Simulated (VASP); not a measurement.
# HfO2 (Fm-3m) in VASP: notebook

HfO2 is run at these levels: PBE; tasks: G0W0 quasiparticle levels.

Program: VASP 6.6.1. These are calculated values, not measurements. Logs are shortened: lines on timing, memory, paths and dates and some standing lists are left out, and cuts for length are marked.

### 1 The cell of the first run

It takes space group Fm-3m (No. 225, cubic). The conventional cell has a = 5.058 Å, b = 5.058 Å, c = 5.058 Å, α = 90.00°, β = 90.00°, γ = 90.00°. Hf (site symmetry m-3m) has 8 O at 2.19 Å within 2.9 Å. Within 2.9 Å of O (site symmetry -43m) lie 4 Hf at 2.19 Å and 6 O at 2.53 Å.

### 2 G0W0 quasiparticle levels, PBE

POSCAR reads:

```
HfO2
1.0
    0.0000000000      2.5291823190      2.5291823190
    2.5291823190      0.0000000000      2.5291823190
    2.5291823190      2.5291823190      0.0000000000
Hf O
1 2
Direct
    0.0000000000      0.0000000000      0.0000000000
    0.2500000000      0.2500000000      0.2500000000
    0.7500000000      0.7500000000      0.7500000000
```

INCAR.step1 reads:

```
ALGO = Normal
EDIFF = 1E-8
ENCUT = 500
GGA = PE
ISMEAR = 0
LASPH = T
LCHARG = F
LREAL = F
LWAVE = T
NELM = 100
PREC = Accurate
SIGMA = 0.01
```

INCAR.step2 reads:

```
ALGO = Exact
EDIFF = 1E-8
ENCUT = 500
GGA = PE
ISMEAR = 0
ISTART = 1
LASPH = T
LCHARG = F
LOPTICS = T
LREAL = F
LWAVE = T
NBANDS = 52
NELM = 1
PREC = Accurate
SIGMA = 0.01
```

INCAR.step3 reads:

```
ALGO = EVGW0
EDIFF = 1E-8
ENCUT = 500
ENCUTGW = 60.0
GGA = PE
ISMEAR = 0
ISTART = 1
LASPH = T
LCHARG = F
LREAL = F
LWAVE = F
NBANDS = 52
NBANDSGW = 20
NELMGW = 1
NOMEGA = 48
PREC = Accurate
PRECFOCK = Fast
SIGMA = 0.01
```

KPOINTS reads:

```
k-points
0
Gamma
  4 4 4
```

Potentials or basis: VASP PAW PBE potentials, release 64 (Hf_sv_GW, O_GW).

On the command line:

```console
$ cat potpaw_PBE.64/Hf_sv_GW/POTCAR potpaw_PBE.64/O_GW/POTCAR > POTCAR
$ cp INCAR.step1 INCAR
$ mpirun -np 1 vasp_std > vasp.out
$ cp INCAR.step2 INCAR
$ mpirun -np 1 vasp_std > vasp.out
$ cp INCAR.step3 INCAR
$ mpirun -np 1 vasp_std > vasp.out
```

OUTCAR:

```text
EDIFF = 1E-8
   ENCUT = 500
   ENCUTGW = 60.0
   GGA = PE
   ISMEAR = 0
   ISTART = 1
   LASPH = T
   LREAL = F
   NELMGW = 1
   PREC = Accurate
   PRECFOCK = Fast

 ion  position               nearest neighbor table
   1  0.000  0.000  0.000-   3 2.19   3 2.19   3 2.19   2 2.19   2 2.19   2 2.19   3 2.19   2 2.19

   2  0.250  0.250  0.250-   1 2.19   1 2.19   1 2.19   1 2.19
   3  0.750  0.750  0.750-   1 2.19   1 2.19   1 2.19   1 2.19

  LATTYP: Found a face centered cubic cell.
 ALAT       =     5.0583646380

  Lattice vectors:

 A1 = (   0.0000000000,   2.5291823190,   2.5291823190)
 A2 = (   2.5291823190,   0.0000000000,   2.5291823190)
 A3 = (   2.5291823190,   2.5291823190,   0.0000000000)

Analysis of symmetry for initial positions (statically):
=====================================================================
 Subroutine PRICEL returns:
 Original cell was already a primitive cell.

 Routine SETGRP: Setting up the symmetry group for a
 face centered cubic supercell.

 Subroutine GETGRP returns: Found 48 space group operations
 (whereof 48 operations were pure point group operations)
 out of a pool of 48 trial point group operations.

The static configuration has the point symmetry O_h .

Analysis of symmetry for dynamics (positions and initial velocities):
=====================================================================
 Subroutine PRICEL returns:
 Original cell was already a primitive cell.

 Routine SETGRP: Setting up the symmetry group for a
 face centered cubic supercell.

 Subroutine GETGRP returns: Found 48 space group operations
 (whereof 48 operations were pure point group operations)
 out of a pool of 48 trial point group operations.

The dynamic configuration has the point symmetry O_h .

 Subroutine INISYM returns: Found 48 space group operations
 (whereof 48 operations are pure point group operations),
 and found     1 'primitive' translations

----------------------------------------------------------------------------------------

                                     Primitive cell

  volume of cell :      32.3572

  direct lattice vectors                    reciprocal lattice vectors
     0.000000000  2.529182319  2.529182319    -0.197692351  0.197692351  0.197692351
     2.529182319  0.000000000  2.529182319     0.197692351 -0.197692351  0.197692351
     2.529182319  2.529182319  0.000000000     0.197692351  0.197692351 -0.197692351

  length of vectors
     3.576803937  3.576803937  3.576803937     0.342413197  0.342413197  0.342413197

  position of ions in fractional coordinates (direct lattice)
     0.000000000  0.000000000  0.000000000
     0.250000000  0.250000000  0.250000000
     0.750000000  0.750000000  0.750000000

  ion indices of the primitive-cell ions
   primitive index   ion index
                 1           1
                 2           2
                 3           3

----------------------------------------------------------------------------------------

 KPOINTS: k-points

Automatic generation of k-mesh.
 Grid dimensions read from file:
 generate k-points for:    4    4    4

 Generating k-lattice:

  Cartesian coordinates                     Fractional coordinates (reciprocal lattice)
    -0.049423088  0.049423088  0.049423088     0.250000000  0.000000000  0.000000000
     0.049423088 -0.049423088  0.049423088     0.000000000  0.250000000  0.000000000
     0.049423088  0.049423088 -0.049423088     0.000000000  0.000000000  0.250000000

  Length of vectors
     0.085603299  0.085603299  0.085603299

  Shift w.r.t. Gamma in fractional coordinates (k-lattice)
     0.000000000  0.000000000  0.000000000

 Subroutine IBZKPT returns following result:
 ===========================================

 Found      8 irreducible k-points:

 Following reciprocal coordinates:
            Coordinates               Weight
  0.000000  0.000000  0.000000      1.000000
  0.250000  0.000000  0.000000      8.000000
  0.500000  0.000000  0.000000      4.000000
  0.250000  0.250000  0.000000      6.000000
  0.500000  0.250000  0.000000     24.000000
 -0.250000  0.250000  0.000000     12.000000
  0.500000  0.500000  0.000000      3.000000
 -0.250000  0.500000  0.250000      6.000000
   k-points           NKPTS =      8   k-points in BZ     NKDIM =     64   number of bands    NBANDS=     52
   number of dos      NEDOS =    301   number of ions     NIONS =      3
   total plane-waves  NPLWV =  21952
   dimension x,y,z NGX =    28 NGY =   28 NGZ =   28
   dimension x,y,z NGXF=    56 NGYF=   56 NGZF=   56
   ions per type =               1   2
   NGX,Y,Z   is equivalent  to a cutoff of  13.01, 13.01, 13.01 a.u.
   NGXF,Y,Z  is equivalent  to a cutoff of  26.03, 26.03, 26.03 a.u.
 SYSTEM =  unknown system
   PREC   = accura    normal or accurate (medium, high low for compatibility)
   ISTART =      1    job   : 0-new  1-cont  2-samecut
   ICHARG =      0    charge: 1-file 2-atom 10-const
   ISPIN  =      1    spin polarized calculation?
   LNONCOLLINEAR =      F non collinear calculations
   LSORBIT =      F    spin-orbit coupling
   LASPH  =      T    aspherical Exc in radial PAW
   ENCUT  =  500.0 eV  36.75 Ry    6.06 a.u.   6.52  6.52  6.52*2*pi/ulx,y,z
   NELM   =     60;   NELMIN=  2; NELMDL=  0     # of ELM steps
   EDIFF  = 0.1E-07   stopping-criterion for ELM
   LREAL  =      F    real-space projection
   EDIFFG = 0.1E-06   stopping-criterion for IOM
   NSW    =      0    number of steps for IOM
   IBRION =     -1    ionic relax: 0-MD 1-quasi-New 2-CG
   NFREE  =      0    steps in history (QN), initial steepest desc. (CG)
   ISIF   =      0    stress and relaxation
   ISYM   =      3    0-nonsym 1-usesym 2-fastsym
   POTIM  = 0.5000    time-step for ionic-motion
   TEBEG  =    0.0;   TEEND  =   0.0 temperature during run
   PSTRESS=    0.0 pullay stress
   NELECT =      24.0000    total number of electrons
   NUPDOWN=      -1.0000    fix difference up-down
   EMIN   =  10.00;   EMAX   =-10.00  energy-range for DOS
   EFERMI =   0.00;   METHOD = LEGACY
   ISMEAR =     0;   SIGMA  =   0.01  broadening in eV -4-tet -1-fermi 0-gaus
   EFERMI_NEDOS =   21; number of points for ismear=-14 and -15
   IALGO  =     38    algorithm
   IMIX   =      4    mixing-type and parameters
     AMIX     =   0.40;   BMIX     =  1.00
     AMIX_MAG =   1.60;   BMIX_MAG =  1.00
  volume/ion in A,a.u.               =      10.79        72.79
  Fermi-wavevector in a.u.,A,eV,Ry     =   1.481910  2.800403 29.879166  2.196057
  Thomas-Fermi vector in A             =   2.595761
   LORBIT       =      0    0 simple, 1 ext, 2 COOP (PROOUT), +10 PAW based schemes
   GGA     = PE    functional components
   LHFCALC =     T    Hartree Fock is set to
   PRECFOCK=fast      Normal, Fast or Accurate (Low or Medium for compatibility)
   ENCUT4O =  -1.0   cutoff for four orbital integrals eV
   NKREDX  =     1    reduce k-point grid by
   NKREDY  =     1    reduce k-point grid by
   NKREDZ  =     1    reduce k-point grid by
   AEXX    =    1.0000 exact exchange contribution
   HFSCREEN=    0.0000 screening length (either q_TF or 0.3 A-1)
   HFSCREENC=   0.0000 screening length for correlation (either q_TF or 0.3 A-1)
   ENCUTFOCK=  -1.0 apply spherical cutoff to Coloumb kernel
   IVDW    =     0    specifies the selected vdW correction
   LEPSILON=     F    determine dielectric tensor
   LRPA    =     F    only Hartree local field effects (RPA)
   LRPAFORCE           =     F    calculate RPA forces
   ENCUTGW             =  60.0    cutoff for response function in eV
   ENCUTGWSOFT         =  48.0    soft cutoff for Coulomb kernel in GW response function in eV
   ENCUTLF             =  -1.0    cutoff for local field effects
   NELMGW              =     1    number of iterations in solving QP/BSE equation
   NELMHF              =     1    number of iterations in the inner HF iteration
   NKREDLFX            =     1    NKREDLFY  =   1   NKREDLFZ  =   1
 non-spin polarized calculation
 Gauss-broadening in eV      SIGMA  =   0.01
  energy-cutoff  :      500.00
  volume of cell :       32.36
 maximum number of plane-waves:       869
 NGX is ok and might be reduce to    28
  NGX = 16; NGY = 16; NGZ = 16
   NGX = 13   NGY = 13   NGZ = 13
 maximum number of plane-waves:        40
 NGX is ok and might be reduce to    10

 QP shifts <psi_nk| G(iteration)W_0 |psi_nk>: iteration 1
 for sc-GW calculations column KS-energies equals QP-energies in previous step
 and V_xc(KS)=  KS-energies - (<T + V_ion + V_H > + <T+V_H+V_ion>^1  + <V_x>^1)

 k-point   1 :       0.0000    0.0000    0.0000
  band No.  KS-energies  QP-energies   sigma(KS)   V_xc(KS)     V^pw_x(r,r')   Z            occupation Imag(sigma)

      1     -54.0972     -56.3362     -24.1095     -20.6396     -35.0659       0.6453       2.0000       1.7960
      2     -22.5633     -24.6665     -22.0373     -19.3339     -28.0515       0.7780       2.0000       0.6659
      3     -22.5633     -24.6665     -22.0373     -19.3339     -28.0515       0.7780       2.0000       0.6659
      4     -22.5633     -24.6665     -22.0373     -19.3339     -28.0515       0.7780       2.0000       0.6659
      5     -11.7552     -13.8552     -21.4508     -18.5346     -30.3609       0.7201       2.0000       1.4802
      6      -8.6489     -10.9042     -23.7207     -20.7255     -32.0627       0.7530       2.0000       1.1967
[... 12 lines left out ...]
     19      21.2480      22.1467      -9.1637     -10.2398      -4.2969       0.8352       0.0000      -0.4642
     20      21.2480      22.1467      -9.1637     -10.2398      -4.2969       0.8352       0.0000      -0.4642

 k-point   2 :       0.2500    0.0000    0.0000
  band No.  KS-energies  QP-energies   sigma(KS)   V_xc(KS)     V^pw_x(r,r')   Z            occupation Imag(sigma)

      1     -54.0899     -56.3389     -24.1150     -20.6445     -35.0654       0.6480       2.0000       1.7914
      2     -22.7968     -24.8752     -21.8750     -19.1691     -28.1330       0.7681       2.0000       0.8001
      3     -22.5886     -24.6979     -22.0278     -19.3163     -28.0617       0.7779       2.0000       0.6831
      4     -22.5886     -24.6979     -22.0278     -19.3163     -28.0617       0.7779       2.0000       0.6831
      5     -11.0436     -13.1834     -21.9312     -19.0049     -30.5733       0.7312       2.0000       1.3833
      6      -9.1893     -11.4101     -23.2628     -20.3012     -31.6578       0.7499       2.0000       1.2371
[... 12 lines left out ...]
     19      19.7772      20.6929     -11.1062     -12.2221      -6.2206       0.8206       0.0000      -0.4598
     20      23.2083      24.3203      -9.7091     -11.0500      -4.6117       0.8293       0.0000      -0.5680
[... 102 lines left out ...]
      3     -22.6903     -24.8092     -21.9811     -19.2376     -28.0908       0.7723       2.0000       0.7517
      4     -22.6903     -24.8092     -21.9811     -19.2376     -28.0908       0.7723       2.0000       0.7517
      5     -10.0087     -12.1586     -22.6990     -19.7758     -31.3118       0.7354       2.0000       1.3122
      6      -9.5495     -11.7493     -23.1300     -20.2053     -31.2446       0.7522       2.0000       1.1803
[... 12 lines left out ...]
     19      20.9286      22.0035     -11.9458     -13.2717      -6.7927       0.8107       0.0000      -0.5936
     20      22.1130      23.1974     -11.3271     -12.6408      -5.9906       0.8254       0.0000      -0.8170

 k-point   8 :      -0.2500    0.5000    0.2500
  band No.  KS-energies  QP-energies   sigma(KS)   V_xc(KS)     V^pw_x(r,r')   Z            occupation Imag(sigma)

      1     -54.0780     -56.3745     -24.1232     -20.6528     -35.0644       0.6617       2.0000       1.7835
      2     -22.8684     -24.9466     -21.8389     -19.1309     -28.1654       0.7674       2.0000       0.8399
      3     -22.8684     -24.9466     -21.8389     -19.1309     -28.1654       0.7674       2.0000       0.8399
      4     -22.6927     -24.8076     -21.9760     -19.2334     -28.0859       0.7711       2.0000       0.7511
      5      -9.7727     -11.9429     -22.9245     -19.9984     -31.2763       0.7417       2.0000       1.2428
      6      -9.7727     -11.9429     -22.9245     -19.9984     -31.2763       0.7417       2.0000       1.2428
[... 12 lines left out ...]
     19      21.2871      22.3140     -12.9863     -14.2431      -7.8595       0.8171       0.0000      -0.5789
     20      23.1026      24.5116     -11.5996     -13.3301      -6.2419       0.8142       0.0000      -0.6507
```

Wall time 2.6 min (1 thread of Intel Xeon 8259CL, shared host); peak memory 0.28 GiB.

What came out:

```yaml
Band_gap_on_the_k_mesh_mean-field_level: 3.81 eV, direct
Quasiparticle_gap: 5.09 eV
Least_direct_quasiparticle_gap: 5.09 eV
```

Mean-field levels at points of the mesh, in eV from the valence-band top:
```tsv
k point	band 8	band 9	band 10	band 11	band 12	band 13	band 14	band 15	band 16
(0.00, 0.00, 0.00)	-5.42	-5.42	-0.62	-0.62	-0.62	3.89	3.89	5.86	10.51
(0.50, 0.00, 0.00)	-4.38	-3.09	-2.75	-1.85	-1.85	4.63	4.63	7.05	9.06
(0.50, 0.50, 0.00)	-3.50	-3.50	-1.58	-1.58	0.00	3.81	5.54	6.69	8.22
```

Caveat: the k points lie up to 0.54 Å⁻¹ apart; screening cutoff and mesh are small and nothing is extrapolated, so the quasiparticle values aren't converged; spin-orbit coupling is left out, which moves the levels of the heavy elements. A k mesh can miss the band edges.

(Continued in part 2 of 2.)

A closer look at the VASP input:

There is a fault in the input of one of the VASP runs behind these results (HfO2, GW on PBE, 4×4×4 mesh). The frequency grid, with NOMEGA = 48 and OMEGAMAX left to VASP, is too coarse. By default VASP stretches the grid to reach the deepest valence level, and Hf_sv_GW holds deep semicore states, so few points are left for the transitions near the gap.

The run was repeated with these lines in the INCAR, all else as before:

```
NOMEGA = 96
OMEGAMAX = 30
```

A third run, with NOMEGA = 192, tests whether that is enough.

|  | first run | second run | third run |
| --- | --- | --- | --- |
| quasiparticle gap (eV) | 5.09 | 4.99 | 4.98 |

The coarse grid made the gap 0.10 eV wider than the second run's. Refining further moves it by only 0.01 eV, so about 4.98 eV is the value to keep from these settings. The k mesh, the bands and the response cutoff are unchanged, so this says nothing about their convergence.

All runs used VASP 6.6.1, the later ones in a build with local bug fixes that don't change this comparison. The second took 62 s on one core of an Intel Xeon 6975P-C, on a shared host.
